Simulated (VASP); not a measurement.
# ZrO2 (Fm-3m) in VASP: G0W0 quasiparticle levels with PBE

Aim: the G0W0 quasiparticle levels of ZrO2 with PBE.

All numbers are computed with VASP 6.6.1; they aren't measurements. Logs are shortened: lines on timing, memory, paths and dates and some standing lists are left out, and cuts for length are marked.

## Step 1: The cell of the first run

The structure is cubic, space group Fm-3m (No. 225). The conventional cell has a = 5.071 Å, b = 5.071 Å, c = 5.071 Å, α = 90.00°, β = 90.00°, γ = 90.00°. Zr (site symmetry m-3m) has 8 O at 2.20 Å within 2.9 Å. O (site symmetry -43m) has 4 Zr at 2.20 Å and 6 O at 2.54 Å within 2.9 Å.

## Step 2: G0W0 quasiparticle levels, PBE

The input, POSCAR:

```
ZrO2
1.0
    0.0000000000      2.5356849173      2.5356849173
    2.5356849173      0.0000000000      2.5356849173
    2.5356849173      2.5356849173      0.0000000000
Zr O
1 2
Direct
    0.0000000000      0.0000000000      0.0000000000
    0.2500000000      0.2500000000      0.2500000000
    0.7500000000      0.7500000000      0.7500000000
```

The input, INCAR.step1:

```
PREC = Accurate ; ENCUT = 500
EDIFF = 1E-8 ; ISMEAR = 0
SIGMA = 0.01 ; LREAL = False
LASPH = True ; NELM = 100
ALGO = Normal ; LWAVE = True
LCHARG = False ; GGA = PE
```

The input, INCAR.step2:

```
PREC = Accurate ; ENCUT = 500
EDIFF = 1E-8 ; ISMEAR = 0
SIGMA = 0.01 ; LREAL = False
LASPH = True ; NELM = 1
ALGO = Exact ; LWAVE = True
LCHARG = False ; GGA = PE
NBANDS = 328 ; LOPTICS = True
ISTART = 1
```

The input, INCAR.step3:

```
PREC = Accurate ; ENCUT = 500
EDIFF = 1E-8 ; ISMEAR = 0
SIGMA = 0.01 ; LREAL = False
LASPH = True ; ALGO = EVGW0
LWAVE = False ; LCHARG = False
GGA = PE ; NELMGW = 1
NBANDS = 328 ; ENCUTGW = 180.0
NOMEGA = 48 ; PRECFOCK = Fast
ISTART = 1 ; NBANDSGW = 20
```

The input, KPOINTS:

```
Automatic mesh
0
Gamma
  2 2 2
```

Potentials or basis: VASP PAW PBE potentials, release 64 (Zr_sv_GW, O_GW).

Command:

```console
$ cat potpaw_PBE.64/Zr_sv_GW/POTCAR potpaw_PBE.64/O_GW/POTCAR > POTCAR
$ cp INCAR.step1 INCAR
$ mpirun -np 1 vasp_std > vasp.out
$ cp INCAR.step2 INCAR
$ mpirun -np 1 vasp_std > vasp.out
$ cp INCAR.step3 INCAR
$ mpirun -np 1 vasp_std > vasp.out
```

OUTCAR:

```text
PREC = Accurate
   ENCUT = 500
   EDIFF = 1E-8
   ISMEAR = 0
   LREAL = False
   LASPH = True
   GGA = PE
   NELMGW = 1
   ENCUTGW = 180.0
   PRECFOCK = Fast
   ISTART = 1

 ion  position               nearest neighbor table
   1  0.000  0.000  0.000-   2 2.20   3 2.20   3 2.20   3 2.20   3 2.20   2 2.20   2 2.20   2 2.20

   2  0.250  0.250  0.250-   1 2.20   1 2.20   1 2.20   1 2.20
   3  0.750  0.750  0.750-   1 2.20   1 2.20   1 2.20   1 2.20

  LATTYP: Found a face centered cubic cell.
 ALAT       =     5.0713698346

  Lattice vectors:

 A1 = (   0.0000000000,   2.5356849173,   2.5356849173)
 A2 = (   2.5356849173,   0.0000000000,   2.5356849173)
 A3 = (   2.5356849173,   2.5356849173,   0.0000000000)

Analysis of symmetry for initial positions (statically):
=====================================================================
 Subroutine PRICEL returns:
 Original cell was already a primitive cell.

 Routine SETGRP: Setting up the symmetry group for a
 face centered cubic supercell.

 Subroutine GETGRP returns: Found 48 space group operations
 (whereof 48 operations were pure point group operations)
 out of a pool of 48 trial point group operations.

The static configuration has the point symmetry O_h .

Analysis of symmetry for dynamics (positions and initial velocities):
=====================================================================
 Subroutine PRICEL returns:
 Original cell was already a primitive cell.

 Routine SETGRP: Setting up the symmetry group for a
 face centered cubic supercell.

 Subroutine GETGRP returns: Found 48 space group operations
 (whereof 48 operations were pure point group operations)
 out of a pool of 48 trial point group operations.

The dynamic configuration has the point symmetry O_h .

 Subroutine INISYM returns: Found 48 space group operations
 (whereof 48 operations are pure point group operations),
 and found     1 'primitive' translations

----------------------------------------------------------------------------------------

                                     Primitive cell

  volume of cell :      32.6074

  direct lattice vectors                    reciprocal lattice vectors
     0.000000000  2.535684917  2.535684917    -0.197185382  0.197185382  0.197185382
     2.535684917  0.000000000  2.535684917     0.197185382 -0.197185382  0.197185382
     2.535684917  2.535684917  0.000000000     0.197185382  0.197185382 -0.197185382

  length of vectors
[... 36 lines left out ...]

 Found      3 irreducible k-points:

 Following reciprocal coordinates:
            Coordinates               Weight
  0.000000  0.000000  0.000000      1.000000
  0.500000  0.000000  0.000000      4.000000
  0.500000  0.500000  0.000000      3.000000
   k-points           NKPTS =      3   k-points in BZ     NKDIM =      8   number of bands    NBANDS=    328
   number of dos      NEDOS =    301   number of ions     NIONS =      3
   total plane-waves  NPLWV =  21952
   dimension x,y,z NGX =    28 NGY =   28 NGZ =   28
   dimension x,y,z NGXF=    56 NGYF=   56 NGZF=   56
   ions per type =               1   2
   NGX,Y,Z   is equivalent  to a cutoff of  12.98, 12.98, 12.98 a.u.
   NGXF,Y,Z  is equivalent  to a cutoff of  25.96, 25.96, 25.96 a.u.
 SYSTEM =  unknown system
   PREC   = accura    normal or accurate (medium, high low for compatibility)
   ISTART =      1    job   : 0-new  1-cont  2-samecut
   ICHARG =      0    charge: 1-file 2-atom 10-const
   ISPIN  =      1    spin polarized calculation?
   LNONCOLLINEAR =      F non collinear calculations
   LSORBIT =      F    spin-orbit coupling
   LASPH  =      T    aspherical Exc in radial PAW
   ENCUT  =  500.0 eV  36.75 Ry    6.06 a.u.   6.54  6.54  6.54*2*pi/ulx,y,z
   NELM   =     60;   NELMIN=  2; NELMDL=  0     # of ELM steps
   EDIFF  = 0.1E-07   stopping-criterion for ELM
   LREAL  =      F    real-space projection
   EDIFFG = 0.1E-06   stopping-criterion for IOM
   NSW    =      0    number of steps for IOM
   IBRION =     -1    ionic relax: 0-MD 1-quasi-New 2-CG
   NFREE  =      0    steps in history (QN), initial steepest desc. (CG)
   ISIF   =      0    stress and relaxation
   ISYM   =      3    0-nonsym 1-usesym 2-fastsym
   POTIM  = 0.5000    time-step for ionic-motion
   TEBEG  =    0.0;   TEEND  =   0.0 temperature during run
   PSTRESS=    0.0 pullay stress
   NELECT =      24.0000    total number of electrons
   NUPDOWN=      -1.0000    fix difference up-down
   EMIN   =  10.00;   EMAX   =-10.00  energy-range for DOS
   EFERMI =   0.00;   METHOD = LEGACY
   ISMEAR =     0;   SIGMA  =   0.01  broadening in eV -4-tet -1-fermi 0-gaus
   EFERMI_NEDOS =   21; number of points for ismear=-14 and -15
   IALGO  =     38    algorithm
   IMIX   =      4    mixing-type and parameters
     AMIX     =   0.40;   BMIX     =  1.00
     AMIX_MAG =   1.60;   BMIX_MAG =  1.00
  volume/ion in A,a.u.               =      10.87        73.35
  Fermi-wavevector in a.u.,A,eV,Ry     =   1.478110  2.793222 29.726116  2.184808
  Thomas-Fermi vector in A             =   2.592431
   LORBIT       =      0    0 simple, 1 ext, 2 COOP (PROOUT), +10 PAW based schemes
   GGA     = PE    functional components
   LHFCALC =     T    Hartree Fock is set to
   PRECFOCK=fast      Normal, Fast or Accurate (Low or Medium for compatibility)
   ENCUT4O =  -1.0   cutoff for four orbital integrals eV
   NKREDX  =     1    reduce k-point grid by
   NKREDY  =     1    reduce k-point grid by
   NKREDZ  =     1    reduce k-point grid by
   AEXX    =    1.0000 exact exchange contribution
   HFSCREEN=    0.0000 screening length (either q_TF or 0.3 A-1)
   HFSCREENC=   0.0000 screening length for correlation (either q_TF or 0.3 A-1)
   ENCUTFOCK=  -1.0 apply spherical cutoff to Coloumb kernel
   IVDW    =     0    specifies the selected vdW correction
   LEPSILON=     F    determine dielectric tensor
   LRPA    =     F    only Hartree local field effects (RPA)
   LRPAFORCE           =     F    calculate RPA forces
   ENCUTGW             = 180.0    cutoff for response function in eV
   ENCUTGWSOFT         = 144.0    soft cutoff for Coulomb kernel in GW response function in eV
   ENCUTLF             =  -1.0    cutoff for local field effects
   NELMGW              =     1    number of iterations in solving QP/BSE equation
   NELMHF              =     1    number of iterations in the inner HF iteration
   NKREDLFX            =     1    NKREDLFY  =   1   NKREDLFZ  =   1
 non-spin polarized calculation
 Gauss-broadening in eV      SIGMA  =   0.01
  energy-cutoff  :      500.00
  volume of cell :       32.61
 maximum number of plane-waves:       869
 NGX is ok and might be reduce to    28
  NGX = 16; NGY = 16; NGZ = 16
   NGX = 13   NGY = 13   NGZ = 13
 maximum number of plane-waves:       190
 NGX is ok and might be reduce to    16

 QP shifts <psi_nk| G(iteration)W_0 |psi_nk>: iteration 1
 for sc-GW calculations column KS-energies equals QP-energies in previous step
 and V_xc(KS)=  KS-energies - (<T + V_ion + V_H > + <T+V_H+V_ion>^1  + <V_x>^1)

 k-point   1 :       0.0000    0.0000    0.0000
  band No.  KS-energies  QP-energies   sigma(KS)   V_xc(KS)     V^pw_x(r,r')   Z            occupation Imag(sigma)

      1     -40.9741     -42.1285     -22.4361     -20.6283     -34.2784       0.6386       2.0000       1.4711
      2     -18.7841     -20.3018     -21.5628     -19.5097     -27.6783       0.7392       2.0000       0.5998
      3     -18.7841     -20.3018     -21.5628     -19.5097     -27.6783       0.7392       2.0000       0.5998
      4     -18.7841     -20.3018     -21.5628     -19.5097     -27.6783       0.7392       2.0000       0.5998
      5     -10.8543     -12.4326     -21.1549     -18.8591     -30.5991       0.6875       2.0000       1.2993
      6      -8.2190      -9.9497     -23.1522     -20.7196     -32.0446       0.7115       2.0000       1.0996
[... 47 lines left out ...]
      6      -8.6842     -10.3430     -22.7835     -20.4526     -31.1643       0.7116       2.0000       1.0415
[... 12 lines left out ...]
     19      20.9641      21.2804     -11.2451     -11.6432      -4.8801       0.7946       0.0000      -0.7288
     20      23.7039      24.6908     -13.9763     -15.2172      -7.3367       0.7953       0.0000      -0.6860
```

OUTCAR.step2:

```text
PREC = Accurate
   ENCUT = 500
   EDIFF = 1E-8
   ISMEAR = 0
   LREAL = False
[... 618 lines left out ...]
     0.00000     9.66090     9.66090     9.66090     0.00000    -0.00000     0.00000
     3.56510     9.07873     9.07873     9.07873    -0.00000    -0.00000     0.00000
     7.13020    -2.88369    -2.88369    -2.88369     0.00000    -0.00000     0.00000
    10.69530    -5.78844    -5.78844    -5.78844    -0.00000     0.00000    -0.00000
    14.26040     0.67558     0.67558     0.67558    -0.00000     0.00000    -0.00000
    17.82550     2.29090     2.29090     2.29090     0.00000     0.00000    -0.00000
[... 92 lines left out ...]
   349.37971     0.99123     0.99123     0.99123    -0.00000    -0.00000     0.00000
   352.94481     0.99141     0.99141     0.99141    -0.00000    -0.00000     0.00000
```

It took 26 s on 1 thread of Intel Xeon 6975P-C (Granite Rapids), shared host; peak memory 0.25 GiB.

What came out:

| Property | Result |
| --- | --- |
| Quasiparticle gap | 4.38 eV |
| Least direct quasiparticle gap | 4.81 eV |
| Band gap of the starting levels on the mesh | 3.11 eV |
| Least direct gap of the starting levels on the mesh | 3.63 eV |

Caveat: the k points lie up to 1.07 Å⁻¹ apart, too coarse for converged energies, forces and pressures; screening cutoff and mesh are small and nothing is extrapolated, so the quasiparticle values aren't converged.

A second look at the settings:

A setting needs another look in the VASP run above. The frequency grid, with NOMEGA = 48 and OMEGAMAX left to VASP, is too coarse. By default VASP stretches the grid to reach the deepest valence level, and Zr_sv_GW holds deep semicore states, so few points are left for the transitions near the gap.

The run was repeated with these lines in the INCAR, and nothing else changed:

```
NOMEGA = 96
OMEGAMAX = 30
```

A third run, with NOMEGA = 192, tests whether that is enough.

|  | first run | second run | third run |
| --- | --- | --- | --- |
| quasiparticle gap (eV) | 4.38 | 4.30 | 4.29 |
| least direct quasiparticle gap (eV) | 4.81 | 4.73 | 4.75 |

The coarse grid made the gap 0.08 eV wider than the second run's. Refining further moves it by only 0.01 eV, so about 4.29 eV is the value to keep from these settings. The k mesh, the bands and the response cutoff are unchanged, so this says nothing about their convergence.

All runs used VASP 6.6.1, the later ones in a build with local bug fixes that don't change this comparison. The second took 32 s on one core of an Intel Xeon 6975P-C, on a shared host.
